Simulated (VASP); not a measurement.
# TlBr (P4/mmm) in VASP: G0W0 quasiparticle levels with PBE

Aim: the G0W0 quasiparticle levels of TlBr with PBE.

All numbers are computed with VASP 6.6.1; they aren't measurements. Logs are shortened: lines on timing, memory, paths and dates and some standing lists are left out, and cuts for length are marked.

## (1) The cell of the first run

The structure is tetragonal, space group P4/mmm (No. 123). The conventional cell has a = 4.013 Å, b = 4.013 Å, c = 3.946 Å, α = 90.00°, β = 90.00°, γ = 90.00°. Tl (site symmetry 4/mmm) has 8 Br at 3.46 Å and 6 Tl at 3.95 to 4.01 Å within 4.5 Å. Br (site symmetry 4/mmm) has 8 Tl at 3.46 Å and 6 Br at 3.95 to 4.01 Å within 4.5 Å.

## (2) G0W0 quasiparticle levels, PBE

POSCAR reads:

```
TlBr
1.0
    4.0128839816      0.0000000000      0.0000000000
    0.0000000000      4.0128839816      0.0000000000
    0.0000000000      0.0000000000      3.9461933146
Tl Br
1 1
Direct
    0.0000000000      0.0000000000      0.0000000000
    0.5000000000      0.5000000000      0.5000000000
```

INCAR.step1 reads:

```
  PREC = Accurate
  ENCUT = 500
  EDIFF = 1E-8
  ISMEAR = 0
  SIGMA = 0.01
  LREAL = False
  LASPH = True
  NELM = 100
  ALGO = Normal
  LWAVE = True
  LCHARG = False
  GGA = PE
```

INCAR.step2 reads:

```
  PREC = Accurate
  ENCUT = 500
  EDIFF = 1E-8
  ISMEAR = 0
  SIGMA = 0.01
  LREAL = False
  LASPH = True
  NELM = 1
  ALGO = Exact
  LWAVE = True
  LCHARG = False
  GGA = PE
  NBANDS = 276
  LOPTICS = True
  ISTART = 1
```

INCAR.step3 reads:

```
  PREC = Accurate
  ENCUT = 500
  EDIFF = 1E-8
  ISMEAR = 0
  SIGMA = 0.01
  LREAL = False
  LASPH = True
  ALGO = EVGW0
  LWAVE = False
  LCHARG = False
  GGA = PE
  NELMGW = 1
  NBANDS = 276
  ENCUTGW = 150.0
  NOMEGA = 48
  PRECFOCK = Fast
  ISTART = 1
  NBANDSGW = 19
```

KPOINTS reads:

```
regular mesh
0
Gamma
  4 4 4
```

Potentials or basis: VASP PAW PBE potentials, release 64 (Tl_d_GW, Br_GW).

Started as:

```sh
> cat potpaw_PBE.64/Tl_d_GW/POTCAR potpaw_PBE.64/Br_GW/POTCAR > POTCAR
> cp INCAR.step1 INCAR
> mpirun -np 1 vasp_std > vasp.out
> cp INCAR.step2 INCAR
> mpirun -np 1 vasp_std > vasp.out
> cp INCAR.step3 INCAR
> mpirun -np 1 vasp_std > vasp.out
```

OUTCAR:

```text
PREC = Accurate
   ENCUT = 500
   EDIFF = 1E-8
   ISMEAR = 0
   LREAL = False
   LASPH = True
   GGA = PE
   NELMGW = 1
   ENCUTGW = 150.0
   PRECFOCK = Fast
   ISTART = 1

 ion  position               nearest neighbor table
   1  0.000  0.000  0.000-
   2  0.500  0.500  0.500-

  LATTYP: Found a simple tetragonal cell.
 ALAT       =     4.0128839816
 C/A-ratio  =     0.9833808634

  Lattice vectors:

 A1 = (   4.0128839816,   0.0000000000,   0.0000000000)
 A2 = (   0.0000000000,   4.0128839816,   0.0000000000)
 A3 = (   0.0000000000,   0.0000000000,   3.9461933146)

Analysis of symmetry for initial positions (statically):
=====================================================================
 Subroutine PRICEL returns:
 Original cell was already a primitive cell.

 Routine SETGRP: Setting up the symmetry group for a
 simple tetragonal supercell.

 Subroutine GETGRP returns: Found 16 space group operations
 (whereof 16 operations were pure point group operations)
 out of a pool of 16 trial point group operations.

The static configuration has the point symmetry D_4h.

Analysis of symmetry for dynamics (positions and initial velocities):
=====================================================================
 Subroutine PRICEL returns:
 Original cell was already a primitive cell.

 Routine SETGRP: Setting up the symmetry group for a
 simple tetragonal supercell.

 Subroutine GETGRP returns: Found 16 space group operations
 (whereof 16 operations were pure point group operations)
 out of a pool of 16 trial point group operations.

The dynamic configuration has the point symmetry D_4h.

 Subroutine INISYM returns: Found 16 space group operations
 (whereof 16 operations are pure point group operations),
 and found     1 'primitive' translations

----------------------------------------------------------------------------------------

                                     Primitive cell

  volume of cell :      63.5465

  direct lattice vectors                    reciprocal lattice vectors
     4.012883982  0.000000000  0.000000000     0.249197337  0.000000000  0.000000000
     0.000000000  4.012883982  0.000000000     0.000000000  0.249197337  0.000000000
     0.000000000  0.000000000  3.946193315     0.000000000  0.000000000  0.253408772

  length of vectors
[... 39 lines left out ...]
  0.000000  0.000000  0.000000      1.000000
  0.250000  0.000000  0.000000      4.000000
  0.500000  0.000000  0.000000      2.000000
  0.250000  0.250000  0.000000      4.000000
  0.500000  0.250000  0.000000      4.000000
  0.500000  0.500000  0.000000      1.000000
[... 10 lines left out ...]
  0.500000  0.250000  0.500000      4.000000
  0.500000  0.500000  0.500000      1.000000
   k-points           NKPTS =     18   k-points in BZ     NKDIM =     64   number of bands    NBANDS=    276
   number of dos      NEDOS =    301   number of ions     NIONS =      2
   total plane-waves  NPLWV =  27000
   dimension x,y,z NGX =    30 NGY =   30 NGZ =   30
   dimension x,y,z NGXF=    60 NGYF=   60 NGZF=   60
   ions per type =               1   1
   NGX,Y,Z   is equivalent  to a cutoff of  12.43, 12.43, 12.64 a.u.
   NGXF,Y,Z  is equivalent  to a cutoff of  24.86, 24.86, 25.28 a.u.
 SYSTEM =  unknown system
   PREC   = accura    normal or accurate (medium, high low for compatibility)
   ISTART =      1    job   : 0-new  1-cont  2-samecut
   ICHARG =      0    charge: 1-file 2-atom 10-const
   ISPIN  =      1    spin polarized calculation?
   LNONCOLLINEAR =      F non collinear calculations
   LSORBIT =      F    spin-orbit coupling
   LASPH  =      T    aspherical Exc in radial PAW
   ENCUT  =  500.0 eV  36.75 Ry    6.06 a.u.   7.32  7.32  7.19*2*pi/ulx,y,z
   NELM   =     60;   NELMIN=  2; NELMDL=  0     # of ELM steps
   EDIFF  = 0.1E-07   stopping-criterion for ELM
   LREAL  =      F    real-space projection
   EDIFFG = 0.1E-06   stopping-criterion for IOM
   NSW    =      0    number of steps for IOM
   IBRION =     -1    ionic relax: 0-MD 1-quasi-New 2-CG
   NFREE  =      0    steps in history (QN), initial steepest desc. (CG)
   ISIF   =      0    stress and relaxation
   ISYM   =      3    0-nonsym 1-usesym 2-fastsym
   POTIM  = 0.5000    time-step for ionic-motion
   TEBEG  =    0.0;   TEEND  =   0.0 temperature during run
   PSTRESS=    0.0 pullay stress
   NELECT =      22.0000    total number of electrons
   NUPDOWN=      -1.0000    fix difference up-down
   EMIN   =  10.00;   EMAX   =-10.00  energy-range for DOS
   EFERMI =   0.00;   METHOD = LEGACY
   ISMEAR =     0;   SIGMA  =   0.01  broadening in eV -4-tet -1-fermi 0-gaus
   EFERMI_NEDOS =   21; number of points for ismear=-14 and -15
   IALGO  =     38    algorithm
   IMIX   =      4    mixing-type and parameters
     AMIX     =   0.40;   BMIX     =  1.00
     AMIX_MAG =   1.60;   BMIX_MAG =  1.00
  volume/ion in A,a.u.               =      31.77       214.42
  Fermi-wavevector in a.u.,A,eV,Ry     =   1.149525  2.172288 17.978853  1.321408
  Thomas-Fermi vector in A             =   2.286194
   LORBIT       =      0    0 simple, 1 ext, 2 COOP (PROOUT), +10 PAW based schemes
   GGA     = PE    functional components
   LHFCALC =     T    Hartree Fock is set to
   PRECFOCK=fast      Normal, Fast or Accurate (Low or Medium for compatibility)
   ENCUT4O =  -1.0   cutoff for four orbital integrals eV
   NKREDX  =     1    reduce k-point grid by
   NKREDY  =     1    reduce k-point grid by
   NKREDZ  =     1    reduce k-point grid by
   AEXX    =    1.0000 exact exchange contribution
   HFSCREEN=    0.0000 screening length (either q_TF or 0.3 A-1)
   HFSCREENC=   0.0000 screening length for correlation (either q_TF or 0.3 A-1)
   ENCUTFOCK=  -1.0 apply spherical cutoff to Coloumb kernel
   IVDW    =     0    specifies the selected vdW correction
   LEPSILON=     F    determine dielectric tensor
   LRPA    =     F    only Hartree local field effects (RPA)
   LRPAFORCE           =     F    calculate RPA forces
   ENCUTGW             = 150.0    cutoff for response function in eV
   ENCUTGWSOFT         = 120.0    soft cutoff for Coulomb kernel in GW response function in eV
   ENCUTLF             =  -1.0    cutoff for local field effects
   NELMGW              =     1    number of iterations in solving QP/BSE equation
   NELMHF              =     1    number of iterations in the inner HF iteration
   NKREDLFX            =     1    NKREDLFY  =   1   NKREDLFZ  =   1
 non-spin polarized calculation
 Gauss-broadening in eV      SIGMA  =   0.01
  energy-cutoff  :      500.00
  volume of cell :       63.55
 maximum number of plane-waves:      1630
 NGX is ok and might be reduce to    30
  NGX = 16; NGY = 16; NGZ = 16
   NGX = 15   NGY = 15   NGZ = 15
 maximum number of plane-waves:       280

 QP shifts <psi_nk| G(iteration)W_0 |psi_nk>: iteration 1
 for sc-GW calculations column KS-energies equals QP-energies in previous step
 and V_xc(KS)=  KS-energies - (<T + V_ion + V_H > + <T+V_H+V_ion>^1  + <V_x>^1)

 k-point   1 :       0.0000    0.0000    0.0000
  band No.  KS-energies  QP-energies   sigma(KS)   V_xc(KS)     V^pw_x(r,r')   Z            occupation Imag(sigma)

      1    -124.5811    -137.3596     -27.8593     -11.8240     -34.7075       0.7969       2.0000       1.4538
      2     -12.8763     -14.6624     -15.9768     -13.6557     -21.8963       0.7695       2.0000       2.3915
      3      -9.3064     -12.5931     -20.2411     -16.1917     -23.6770       0.8117       2.0000       0.8269
      4      -9.2888     -12.5764     -20.2514     -16.2011     -23.6867       0.8117       2.0000       0.8257
      5      -9.1245     -12.4245     -20.4799     -16.4241     -23.9408       0.8137       2.0000       0.8187
      6      -9.1245     -12.4245     -20.4799     -16.4241     -23.9408       0.8137       2.0000       0.8187
[... 389 lines left out ...]
      5      -9.2481     -12.5437     -20.2604     -16.2047     -23.7397       0.8126       2.0000       0.8523
      6      -9.0733     -12.3668     -20.5357     -16.4896     -23.9622       0.8140       2.0000       0.8048
[... 11 lines left out ...]
     18      16.8654      18.1518      -7.8077      -9.3061      -3.2291       0.8585       0.0000      -1.0073
     19      17.4178      18.7146      -9.0774     -10.5891      -4.3658       0.8578       0.0000      -1.1380
```

OUTCAR.step1:

```text
PREC = Accurate
   ENCUT = 500
   EDIFF = 1E-8
   ISMEAR = 0
   LREAL = False
[... 538 lines left out ...]
      0.00000      0.00000      0.00000         0.000000      0.000000      0.000000
      2.00644      2.00644      1.97310         0.000000      0.000000      0.000000
 -----------------------------------------------------------------------------------
    total drift:                                0.000000     -0.000000     -0.000000

  FREE ENERGIE OF THE ION-ELECTRON SYSTEM (eV)
  ---------------------------------------------------
  free  energy   TOTEN  =        -5.5240523186 eV

  energy  without entropy=       -5.5240523186  energy(sigma->0) =       -5.52405232
```

Run time: 15 min. Hardware: 1 thread of Intel Xeon Platinum 8559C (Emerald Rapids), shared host; peak memory 1.3 GiB.

Results:

```yaml
Quasiparticle_gap: 3.52 eV
Least_direct_quasiparticle_gap: 3.57 eV
Band_gap_of_the_starting_levels_on_the_mesh: 1.79 eV
Least_direct_gap_of_the_starting_levels_on_the_mesh: 1.84 eV
```

Caveat: the k points lie up to 0.40 Å⁻¹ apart; screening cutoff and mesh are small and nothing is extrapolated, so the quasiparticle values aren't converged; spin-orbit coupling is left out, which moves the levels of the heavy elements.

Follow-up:

The output of the VASP run above holds a warning:

```
Automatic setting of frequency mesh for GW failed. Frequency mesh
properly not suitable for determining QP energies. Consider
increasing number of kpoints.
```

The frequency grid, with NOMEGA = 48 and OMEGAMAX left to VASP, is too coarse for a Kohn–Sham gap of 1.79 eV. The warning speaks of k-points, but it appears when OMEGAMAX/NOMEGA is more than about half the Kohn–Sham gap, and a denser frequency grid ends it on the same k mesh.

The run was repeated with these lines in the INCAR, all else as before:

```
NOMEGA = 96
OMEGAMAX = 30
```

The warning no longer appears. A third run, with NOMEGA = 192, tests whether that is enough.

|  | first run | second run | third run |
| --- | --- | --- | --- |
| quasiparticle gap (eV) | 3.52 | 2.88 | 2.86 |
| least direct quasiparticle gap (eV) | 3.57 | 2.93 | 2.91 |

The coarse grid made the gap 0.64 eV wider than the second run's. Refining further moves it by only 0.02 eV, so about 2.86 eV is the value to keep from these settings. The k mesh, the bands and the response cutoff are unchanged, so this says nothing about their convergence.

All runs used VASP 6.6.1, the later ones in a build with local bug fixes that don't change this comparison. The second took 14 min on one core of an Intel Xeon 6975P-C, on a shared host.
